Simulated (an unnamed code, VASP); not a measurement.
# Cross-check of SnSeS between VASP and the unnamed code

One calculation is typed for both programs; each brings its own data sets. How far apart do they land? The cell is taken from a series of runs on this material, whose earlier steps may have relaxed, scaled, displaced or heated it; both programs get it as it stands.

Method: plane waves, with VASP 6.6.1 beside it; PBEsol, in the unnamed code.

## (1) The starting structure

The cell holds 3 atoms: 1 Sn, 1 S and 1 Se. Cell: a = 3.725 Å, b = 3.669 Å, c = 30.000 Å, α = 90.0°, β = 90.0°, γ = 120.5°. Vacuum lies along c.

As a file:

```xyz
3
Lattice="3.7245 0.0000 0.0000 -1.8623 3.1610 0.0000 0.0000 0.0000 30.0000" Properties=species:S:1:pos:R:3
Sn    0.0000    0.0015   10.0178
S     0.0000    2.1116   11.4839
Se    1.8623    1.0479    8.3982
```

## (2) VASP: zone-centre phonons, PBEsol, pair 1

Second derivatives magnify differences that forces hide, and they need a tight electronic threshold.

Lines of VASP's logs that name or quote its potential files are left out.

The input, INCAR:

```
SYSTEM = SnSeS
PREC = Accurate
ENCUT = 500
EDIFF = 1E-08
NELM = 120
ISMEAR = 0
SIGMA = 0.01
LREAL = .FALSE.
ALGO = Normal
GGA = PS
NBANDS = 19
LORBIT = 11
LWAVE = .FALSE.
LCHARG = .FALSE.
ISIF = 2
LDIPOL = .TRUE.
IDIPOL = 3
DIPOL = 0.5 0.5 0.332
LVHAR = .TRUE.
IBRION = 8
LASPH = .TRUE.
GGA_COMPAT = .FALSE.
EFERMI = MIDGAP
NELMDL = -8
KPAR = 2
```

The input, POSCAR:

```
SnSeS
1.0
    3.7245322168      0.0000000000      0.0000000000
   -1.8622661084      3.1610287266      0.0000000000
    0.0000000000      0.0000000000     30.0000000000
Sn S Se
1 1 1
Direct
    0.0002418184      0.0004836368      0.3339277892
    0.3340063875      0.6680127750      0.3827979908
    0.6657517941      0.3315035882      0.2799408869
```

The input, KPOINTS:

```
Automatic mesh
0
Gamma
9 9 1
0 0 0
```

The projector-augmented-wave data sets are Sn_d, S and Se (PBE family, release 64).

Command:

```console
$ mpirun -np 2 vasp_std
```

Numbers of over 12 decimals in the logs are rounded to 6 here.

Output:

```text
[banner, memory and clock lines left out]
running    2 mpi-ranks, on    1 nodes
 distrk:  each k-point on    1 cores,    2 groups
 distr:  one band on    1 cores,    1 groups

 POSCAR found type information on POSCAR SnS Se
 POSCAR found :  3 types and       3 ions
|                                                                             |
|               ----> ADVICE to this user running VASP <----                  |
|                                                                             |
|     You enforced a specific xc type in the INCAR file but a different       |
|     [... a line on the potential file left out ...]
|     I HOPE YOU KNOW WHAT YOU ARE DOING!                                     |
|                                                                             |

 LDA part: xc-table for (Slater+PW92), standard interpolation
 POSCAR, INCAR and KPOINTS ok, starting setup
 FFT: planning ... GRIDC
 FFT: planning ... GRID_SOFT
 FFT: planning ... GRID
 WAVECAR not read
 entering main loop
       N       E                     dE             d eps       ncg     rms          rms(c)
DAV:   1     0.179128122664E+03    0.17913E+03   -0.10365E+04  1142   0.999E+02
DAV:   2     0.749030981680E+01   -0.17164E+03   -0.16722E+03  1287   0.222E+02
DAV:   3    -0.133061012078E+02   -0.20796E+02   -0.20740E+02  1204   0.906E+01
DAV:   4    -0.139044759533E+02   -0.59837E+00   -0.59729E+00  1371   0.183E+01
DAV:   5    -0.139170948096E+02   -0.12619E-01   -0.12616E-01  1432   0.258E+00
DAV:   6    -0.139174127394E+02   -0.31793E-03   -0.31793E-03  1418   0.324E-01
DAV:   7    -0.139174168474E+02   -0.41080E-05   -0.41080E-05  1452   0.375E-02
DAV:   8    -0.139174169685E+02   -0.12108E-06   -0.12098E-06  1432   0.580E-03    0.687E+00
DAV:   9    -0.135713541719E+02    0.34606E+00   -0.74976E-01  1482   0.962E+00    0.470E+00
DAV:  10    -0.135409466571E+02    0.30408E-01   -0.35657E-01  1237   0.444E+00    0.687E-01
DAV:  11    -0.135318381152E+02    0.91085E-02   -0.57370E-02  1256   0.239E+00    0.387E-01
DAV:  12    -0.135318159488E+02    0.22166E-04   -0.61957E-03  1102   0.473E-01    0.152E-01
DAV:  13    -0.135317468050E+02    0.69144E-04   -0.63325E-04  1355   0.231E-01    0.745E-02
DAV:  14    -0.135317390558E+02    0.77491E-05   -0.74408E-05  1310   0.569E-02    0.357E-02
[...]
DAV:  24    -0.135319209252E+02   -0.19089E-05   -0.27992E-08  1006   0.631E-04    0.677E-04
DAV:  25    -0.135319215749E+02   -0.64973E-06   -0.47297E-09  1120   0.421E-04    0.305E-04
DAV:  26    -0.135319225278E+02   -0.95284E-06   -0.14552E-08   874   0.322E-04    0.173E-04
DAV:  27    -0.135319228097E+02   -0.28193E-06   -0.20914E-09  1098   0.191E-04    0.188E-04
DAV:  28    -0.135319229264E+02   -0.11664E-06   -0.22683E-10  1096   0.115E-04    0.432E-05
DAV:  29    -0.135319229595E+02   -0.33159E-07    0.38494E-10  1012   0.522E-05    0.436E-05
DAV:  30    -0.135319229699E+02   -0.10403E-07    0.47858E-10   956   0.288E-05    0.488E-06
DAV:  31    -0.135319229737E+02   -0.38322E-08    0.50103E-10   902   0.188E-05
   1 F= -.13531923E+02 E0= -.13531923E+02  d E =0.000000E+00
 Linear response reoptimize wavefunctions to high precision
DAV:   1    -0.135319229763E+02   -0.25630E-08    0.50637E-10   953   0.181E-05
DAV:   2    -0.135319229762E+02    0.58208E-10    0.51310E-10   844   0.700E-06
 Linear response DOF=           9
 Linear response progress:
  Degree of freedom:   1/  9
       N       E                     dE             d eps       ncg     rms          rms(c)
RMM:   1    -0.207617535608E+00   -0.20762E+00    0.93207E-01  1847   0.140E+01
RMM:   2    -0.212998696511E+00   -0.53812E-02   -0.14916E-02  2827   0.953E-01    0.838E-02
RMM:   3    -0.212936949775E+00    0.61747E-04   -0.12812E-03  3044   0.248E-01    0.465E-02
RMM:   4    -0.212701102093E+00    0.23585E-03   -0.13657E-04  3096   0.826E-02    0.194E-02
RMM:   5    -0.212617077538E+00    0.84025E-04   -0.21758E-05  3168   0.320E-02    0.535E-03
RMM:   6    -0.212622831610E+00   -0.57541E-05   -0.29235E-06  3396   0.121E-02    0.220E-03
[...]
Degree of freedom:   4/  9
       N       E                     dE             d eps       ncg     rms          rms(c)
RMM:   1    -0.102006087935E+00   -0.10201E+00    0.19637E-02  3611   0.187E+00
RMM:   2    -0.100804029034E+00    0.12021E-02   -0.33603E-03  2777   0.380E-01    0.124E-01
RMM:   3    -0.101114983385E+00   -0.31095E-03   -0.37541E-04  2931   0.120E-01    0.560E-02
RMM:   4    -0.101411020282E+00   -0.29604E-03   -0.84669E-05  3093   0.570E-02    0.137E-02
RMM:   5    -0.101460606523E+00   -0.49586E-04   -0.90008E-06  3210   0.183E-02    0.668E-03
RMM:   6    -0.101442830185E+00    0.17776E-04   -0.10996E-06  3158   0.602E-03    0.278E-03
RMM:   7    -0.101455558820E+00   -0.12729E-04   -0.45384E-07  3096   0.242E-03    0.352E-04
RMM:   8    -0.101453135156E+00    0.24237E-05   -0.29318E-08  3285   0.812E-04    0.151E-04
RMM:   9    -0.101452717969E+00    0.41719E-06   -0.92671E-08  3177   0.270E-04    0.454E-05
RMM:  10    -0.101453085304E+00   -0.36734E-06   -0.27610E-07  3473   0.109E-04    0.284E-05
RMM:  11    -0.101453135403E+00   -0.50099E-07    0.63315E-07  3408   0.405E-05    0.983E-06
RMM:  12    -0.101453127083E+00    0.83208E-08    0.25124E-08  3388   0.162E-05    0.304E-06
 first order change of Fermi-energy  -0.10590E-03
[...]
RMM:   1    -0.162949240026E+00   -0.16295E+00   -0.10896E-01  2196   0.226E+00
RMM:   2    -0.133578032279E+00    0.29371E-01   -0.12055E-02  1926   0.612E-01    0.224E-01
RMM:   3    -0.131865446324E+00    0.17126E-02   -0.30506E-03  1761   0.237E-01    0.109E-01
[... 3 lines left out ...]
RMM:   7    -0.132014960452E+00   -0.10110E-03   -0.40944E-06  1882   0.921E-03    0.238E-03
RMM:   8    -0.132072202207E+00   -0.57242E-04   -0.17626E-06  1868   0.503E-03    0.122E-03
RMM:   9    -0.132110488435E+00   -0.38286E-04   -0.12821E-06  1834   0.331E-03    0.616E-04
RMM:  10    -0.132132000214E+00   -0.21512E-04   -0.70653E-07  1815   0.235E-03    0.330E-04
RMM:  11    -0.132137124209E+00   -0.51240E-05    0.15868E-07  1972   0.129E-03    0.176E-04
RMM:  12    -0.132140733859E+00   -0.36096E-05    0.13306E-06  1843   0.114E-03    0.883E-05
RMM:  13    -0.132139688276E+00    0.10456E-05   -0.41109E-07  1982   0.545E-04    0.584E-05
RMM:  14    -0.132138910413E+00    0.77786E-06   -0.16460E-07  1827   0.415E-04    0.440E-05
RMM:  15    -0.132137817043E+00    0.10934E-05   -0.30526E-07  2007   0.186E-04    0.139E-05
RMM:  16    -0.132137116086E+00    0.70096E-06   -0.26724E-07  1904   0.101E-04    0.114E-05
RMM:  17    -0.132136747270E+00    0.36882E-06    0.70861E-10  1892   0.656E-05    0.357E-06
RMM:  18    -0.132136665535E+00    0.81735E-07   -0.35357E-08  1938   0.307E-05    0.229E-06
RMM:  19    -0.132136673030E+00   -0.74953E-08   -0.44657E-08  2007   0.153E-05    0.127E-06
 first order change of Fermi-energy  -0.85711E+00
 force on displaced ion       2 direction 3 :  -0.000  -0.181 -11.349
 Linear response progress:
  Degree of freedom:   7/  9
       N       E                     dE             d eps       ncg     rms          rms(c)
RMM:   1    -0.776898973800E-01   -0.77690E-01    0.54736E-02  3590   0.141E+00
RMM:   2    -0.777385767040E-01   -0.48679E-04   -0.23235E-03  2659   0.289E-01    0.878E-02
RMM:   3    -0.779662183246E-01   -0.22764E-03   -0.29320E-04  2971   0.906E-02    0.454E-02
RMM:   4    -0.782397247536E-01   -0.27351E-03   -0.68690E-05  3089   0.496E-02    0.777E-03
RMM:   5    -0.782633017541E-01   -0.23577E-04   -0.51058E-06  3243   0.131E-02    0.367E-03
RMM:   6    -0.782530310064E-01    0.10271E-04   -0.40082E-07  3165   0.440E-03    0.103E-03
RMM:   7    -0.782572335508E-01   -0.42025E-05   -0.66687E-08  3140   0.152E-03    0.358E-04
RMM:   8    -0.782576577819E-01   -0.42423E-06   -0.76779E-09  3229   0.502E-04    0.672E-05
RMM:   9    -0.782576483919E-01    0.93900E-08    0.12792E-08  3293   0.187E-04    0.178E-05
 first order change of Fermi-energy  -0.37674E-03
 force on displaced ion       3 direction 1 :  -3.463   0.002  -0.001
 Linear response progress:
  Degree of freedom:   8/  9
       N       E                     dE             d eps       ncg     rms          rms(c)
RMM:   1    -0.778586903083E-01   -0.77859E-01    0.47927E-02  2169   0.142E+00
RMM:   2    -0.773292378300E-01    0.52945E-03   -0.24414E-03  1624   0.293E-01    0.870E-02
RMM:   3    -0.775572829111E-01   -0.22805E-03   -0.28890E-04  1803   0.902E-02    0.453E-02
RMM:   4    -0.778314483113E-01   -0.27417E-03   -0.61508E-05  1875   0.483E-02    0.758E-03
RMM:   5    -0.778563166016E-01   -0.24868E-04   -0.51714E-06  1982   0.136E-02    0.364E-03
RMM:   6    -0.778465938948E-01    0.97227E-05   -0.73619E-07  1937   0.470E-03    0.103E-03
RMM:   7    -0.778504970245E-01   -0.39031E-05   -0.11370E-07  1923   0.164E-03    0.375E-04
RMM:   8    -0.778510043328E-01   -0.50731E-06    0.17756E-08  1995   0.504E-04    0.100E-04
RMM:   9    -0.778510242348E-01   -0.19902E-07    0.45081E-08  2003   0.178E-04    0.301E-05
RMM:  10    -0.778509101367E-01    0.11410E-06    0.52369E-10  2004   0.788E-05    0.774E-06
RMM:  11    -0.778509078310E-01    0.23057E-08   -0.43203E-08  2093   0.326E-05    0.586E-06
 first order change of Fermi-energy  -0.38981E+00
 force on displaced ion       3 direction 2 :  -0.000  -3.585  -0.131
 Linear response progress:
  Degree of freedom:   9/  9
       N       E                     dE             d eps       ncg     rms          rms(c)
RMM:   1    -0.135127918476E+00   -0.13513E+00   -0.24382E-02  2199   0.192E+00
RMM:   2    -0.111346080320E+00    0.23782E-01   -0.11163E-02  1927   0.568E-01    0.157E-01
RMM:   3    -0.109617382248E+00    0.17287E-02   -0.25749E-03  1728   0.219E-01    0.854E-02
RMM:   4    -0.109425586460E+00    0.19180E-03   -0.28143E-04  1848   0.926E-02    0.401E-02
RMM:   5    -0.109480491139E+00   -0.54905E-04   -0.69216E-05  1975   0.393E-02    0.254E-02
RMM:   6    -0.109641749526E+00   -0.16126E-03   -0.28718E-05  1941   0.248E-02    0.571E-03
RMM:   7    -0.109709299544E+00   -0.67550E-04   -0.37276E-06  1962   0.839E-03    0.312E-03
RMM:   8    -0.109799242392E+00   -0.89943E-04   -0.23737E-06  1882   0.592E-03    0.179E-03
RMM:   9    -0.109806527827E+00   -0.72854E-05   -0.62087E-07  1862   0.269E-03    0.732E-04
RMM:  10    -0.109845943315E+00   -0.39415E-04   -0.18452E-06  1783   0.341E-03    0.447E-04
RMM:  11    -0.109848929045E+00   -0.29857E-05   -0.11824E-07  1880   0.115E-03    0.237E-04
RMM:  12    -0.109854049592E+00   -0.51205E-05   -0.16903E-07  1850   0.136E-03    0.113E-04
RMM:  13    -0.109853690911E+00    0.35868E-06    0.20574E-07  1852   0.712E-04    0.986E-05
RMM:  14    -0.109852864962E+00    0.82595E-06   -0.56649E-07  1978   0.442E-04    0.583E-05
[...]
RMM:  18    -0.109849920971E+00    0.10961E-06   -0.33268E-08  2030   0.373E-05    0.348E-06
RMM:  19    -0.109849888462E+00    0.32508E-07    0.99515E-10  1951   0.203E-05    0.179E-06
RMM:  20    -0.109849917390E+00   -0.28927E-07    0.15064E-09  1905   0.142E-05    0.132E-06
RMM:  21    -0.109849986452E+00   -0.69063E-07    0.14043E-08  1853   0.972E-06    0.957E-07
RMM:  22    -0.109850077480E+00   -0.91027E-07    0.29439E-11  1828   0.967E-06    0.517E-07
RMM:  23    -0.109850140998E+00   -0.63518E-07   -0.59114E-09  1889   0.676E-06    0.444E-07
RMM:  24    -0.109850154716E+00   -0.13718E-07    0.33050E-09  1666   0.527E-06    0.326E-07
RMM:  25    -0.109850163380E+00   -0.86637E-08    0.34463E-09  1648   0.514E-06    0.118E-07
 first order change of Fermi-energy  -0.17767E+01
 force on displaced ion       3 direction 3 :  -0.000  -0.120 -11.434
 Linear response finished
```

Parts of OUTCAR (step 2):

```text
ion  position               nearest neighbor table
   1  0.000  0.000  0.334-   2 2.57   2 2.59   2 2.59   3 2.66   3 2.68   3 2.68
   2  0.334  0.668  0.383-   1 2.57   1 2.59   1 2.59
   3  0.666  0.332  0.280-   1 2.66   1 2.68   1 2.68

  LATTYP: Found a base centered orthorhombic cell.
 ALAT       =     3.7245322168
 B/A-ratio  =     1.6974097914
 C/A-ratio  =     8.0547027798

 Subroutine GETGRP returns: Found  2 space group operations
 (whereof  2 operations were pure point group operations)

The static configuration has the point symmetry C_1h.

 Found     25 irreducible k-points:

   k-points           NKPTS =     25   k-points in BZ     NKDIM =     25   number of bands    NBANDS=     19

   dimension x,y,z NGX =    28 NGY =   28 NGZ =  224
   dimension x,y,z NGXF=    56 NGYF=   56 NGZF=  448

   ENCUT  =  500.0 eV  36.75 Ry    6.06 a.u.   6.79  6.69 54.70*2*pi/ulx,y,z

   NELECT =      26.0000    total number of electrons

 k-points in reciprocal lattice and weights: Automatic mesh
   0.00000000  0.00000000  0.00000000       0.012
   0.11111111  0.00000000  0.00000000       0.049
   0.22222222  0.00000000  0.00000000       0.049
   0.33333333 -0.00000000  0.00000000       0.049
   0.44444444  0.00000000  0.00000000       0.049
   0.00000000  0.11111111  0.00000000       0.025
   0.11111111  0.11111111  0.00000000       0.049
   0.22222222  0.11111111  0.00000000       0.049
   0.33333333  0.11111111  0.00000000       0.049
[...]
0.00000000  0.44444444  0.00000000       0.025
   0.11111111  0.44444444  0.00000000       0.025

 dipolmoment           0.000000      0.000000      0.019016 electrons x Angstroem

 average (electrostatic) potential at core
       1-110.4114       2 -94.7558       3 -61.1182

  Total        0.2930803      1.0914881      0.0244147      0.0000000      0.0006052      0.0000000
  in kB        1.3294617      4.9511737      0.1107492      0.0000000      0.0027451      0.0000000
  external PRESSURE =       2.1304615 kB  Pullay stress =       0.0000000 kB

  energy-cutoff  :      500.00
  volume of cell :      353.20
      direct lattice vectors                 reciprocal lattice vectors
     3.724532217  0.000000000  0.000000000     0.268490093  0.158176354  0.000000000
    -1.862266108  3.161028727  0.000000000     0.000000000  0.316352709  0.000000000
     0.000000000  0.000000000 30.000000000     0.000000000  0.000000000  0.033333333

 POSITION                                       TOTAL-FORCE (eV/Angst)
 -----------------------------------------------------------------------------------
      0.00000      0.00153     10.01783         0.000000      0.001299      0.015468
     -0.00000      2.11161     11.48394         0.000000     -0.000427      0.005949
      1.86227      1.04789      8.39823        -0.000000     -0.000872     -0.021417
 -----------------------------------------------------------------------------------
    total drift:                               -0.000000      0.000154      0.000917

 Eigenvectors and eigenvalues of the dynamical matrix
 ----------------------------------------------------

   1 f  =   10.244776 THz    64.369826 2PiTHz  341.728946 cm-1    42.368970 meV
             X         Y         Z           dx          dy          dz
      0.000000  0.001529 10.017834     0.000000   -0.018105   -0.442385
     -0.000000  2.111608 11.483940     0.000000    0.024039    0.876860
      1.862266  1.047892  8.398227    -0.000000    0.006762    0.185635

   2 f  =    6.649845 THz    41.782211 2PiTHz  221.814967 cm-1    27.501539 meV
             X         Y         Z           dx          dy          dz
      0.000000  0.001529 10.017834     0.000000    0.027409    0.368253
     -0.000000  2.111608 11.483940    -0.000000   -0.025330    0.367747
      1.862266  1.047892  8.398227    -0.000000   -0.017568   -0.852907

   3 f  =    5.815920 THz    36.542505 2PiTHz  193.998219 cm-1    24.052703 meV
             X         Y         Z           dx          dy          dz
      0.000000  0.001529 10.017834    -0.000000    0.529212   -0.020528
     -0.000000  2.111608 11.483940     0.000000   -0.839458    0.015543
      1.862266  1.047892  8.398227     0.000000   -0.113175    0.042107

   4 f  =    5.556254 THz    34.910971 2PiTHz  185.336673 cm-1    22.978809 meV
             X         Y         Z           dx          dy          dz
      0.000000  0.001529 10.017834     0.520318    0.000000    0.000000
     -0.000000  2.111608 11.483940    -0.848350   -0.000000    0.000000
      1.862266  1.047892  8.398227    -0.097836   -0.000000    0.000000

   5 f  =    4.070928 THz    25.578394 2PiTHz  135.791539 cm-1    16.835997 meV
             X         Y         Z           dx          dy          dz
      0.000000  0.001529 10.017834    -0.000000    0.450479   -0.002714
     -0.000000  2.111608 11.483940    -0.000000    0.392998   -0.000460
      1.862266  1.047892  8.398227     0.000000   -0.801431    0.017943

   6 f  =    4.012279 THz    25.209894 2PiTHz  133.835227 cm-1    16.593446 meV
             X         Y         Z           dx          dy          dz
      0.000000  0.001529 10.017834    -0.460290   -0.000000   -0.000000
     -0.000000  2.111608 11.483940    -0.375104   -0.000000    0.000000
      1.862266  1.047892  8.398227     0.804630    0.000000   -0.000000

   7 f/i=    0.003240 THz     0.020359 2PiTHz    0.108083 cm-1     0.013401 meV
             X         Y         Z           dx          dy          dz
      0.000000  0.001529 10.017834     0.719307    0.000000    0.000000
     -0.000000  2.111608 11.483940     0.373631    0.000000    0.000000
      1.862266  1.047892  8.398227     0.585660    0.000000   -0.000000

   8 f/i=    0.004225 THz     0.026548 2PiTHz    0.140940 cm-1     0.017474 meV
             X         Y         Z           dx          dy          dz
      0.000000  0.001529 10.017834     0.000000   -0.718240   -0.000109
     -0.000000  2.111608 11.483940     0.000000   -0.373661   -0.000116
      1.862266  1.047892  8.398227     0.000000   -0.586949    0.000009

   9 f/i=    1.397202 THz     8.778878 2PiTHz   46.605638 cm-1     5.778360 meV
             X         Y         Z           dx          dy          dz
      0.000000  0.001529 10.017834    -0.000000    0.007455   -0.817469
     -0.000000  2.111608 11.483940    -0.000000   -0.004595   -0.309252
      1.862266  1.047892  8.398227    -0.000000   -0.005993   -0.485793

 ELASTIC MODULI CONTR FROM IONIC RELAXATION (kBar)
 Direction    XX          YY          ZZ          XY          YZ          ZX
 --------------------------------------------------------------------------------
 XX         -47.9300    -44.0540   -105.3319     -0.0000      7.3122     -0.0000
 YY         -44.0540    -50.3392   -105.1225      0.0000    -15.6966     -0.0000
 ZZ        -105.3319   -105.1225   -243.8450      0.0000     -1.7866     -0.0000
 XY          -0.0000      0.0000      0.0000     -0.9184      0.0000      4.8810
 YZ           7.3122    -15.6966     -1.7866      0.0000    -59.7153     -0.0000
 ZX          -0.0000     -0.0000     -0.0000      4.8810     -0.0000    -91.3563
 --------------------------------------------------------------------------------

 vacuum level on the upper side and lower side of the slab         2.307         2.015
```

The gap is read on the k-mesh alone, so it is an upper bound where the band edges lie off the mesh. Energies printed during the response cycles are not total energies of the cell. The PAW data sets were made with PBE, which is usual practice but a small mismatch for other functionals.

## Correction: the dipole correction in a response run

The input of VASP's phonon run in step 2 combines linear response (IBRION = 8) with the dipole correction (LDIPOL). VASP doesn't warn of that, but in this version the combination can spoil the modes that move atoms along the normal. The modes show it: a free slab can be moved in any direction at no cost, so three of them must be zero, yet only two lie within 10 cm⁻¹ of zero.

The rerun leaves the dipole correction out. Changes to INCAR:

```diff
-LDIPOL = .TRUE.
-IDIPOL = 3
-DIPOL = 0.5 0.5 0.332
-LVHAR = .TRUE.
-KPAR = 2
+KPAR = 8
```

KPAR shares the k points among the ranks. Before and after:

| run | LDIPOL |
| --- | --- |
| first run | on |
| rerun | off |
| finite displacements | on |

The modes in cm⁻¹, with imaginary ones negative and each column sorted, so that a row need not be the same vibration throughout:

| no. | first run | rerun | finite displacements |
| --- | --- | --- | --- |
| 1 | -46.6 | -0.3 | -0.2 |
| 2 | -0.1 | -0.1 | -0.1 |
| 3 | -0.1 | -0.1 | 0.0 |
| 4 | 133.8 | 133.8 | 133.9 |
| 5 | 135.8 | 135.8 | 135.8 |
| 6 | 185.3 | 185.3 | 185.5 |
| 7 | 194.0 | 194.0 | 193.9 |
| 8 | 221.8 | 226.3 | 226.4 |
| 9 | 341.7 | 332.1 | 332.6 |

Finite displacements (IBRION = 6) are an independent check, and do work with the dipole correction. Row by row, the rerun and that check differ by at most 0.6 cm⁻¹. Differences are taken before rounding. The first run was on 2 MPI ranks of Intel Xeon Platinum 8488C (Sapphire Rapids), shared host. The new runs used another build of VASP 6.6.1, on 8 MPI ranks of AMD EPYC (Zen 3) in a virtual machine, shared host.

Row by row, the first run and the rerun differ most at no. 1 (-46.6 against -0.3 cm⁻¹) and no. 9 (341.7 against 332.1 cm⁻¹). These values supersede the first ones. Other numbers and conclusions above still rest on the first settings, and may be off too.

(Continued in part 2 of 3.)

[Lines on the potential files, build, host, timing and source positions are cut from VASP's logs without a mark.]

[Logs are printed without paths, hosts, clocks, repeated set-up lines and the standing remarks that a program may print on its own settings, such as how far it seeks lower states.]

[Hosts, paths, dates, database ids (printed as entryN), source tags and the programs' standing remarks are cut or masked in the printed files.]

[VASP runs that did not converge can be left out without a line of their own.]
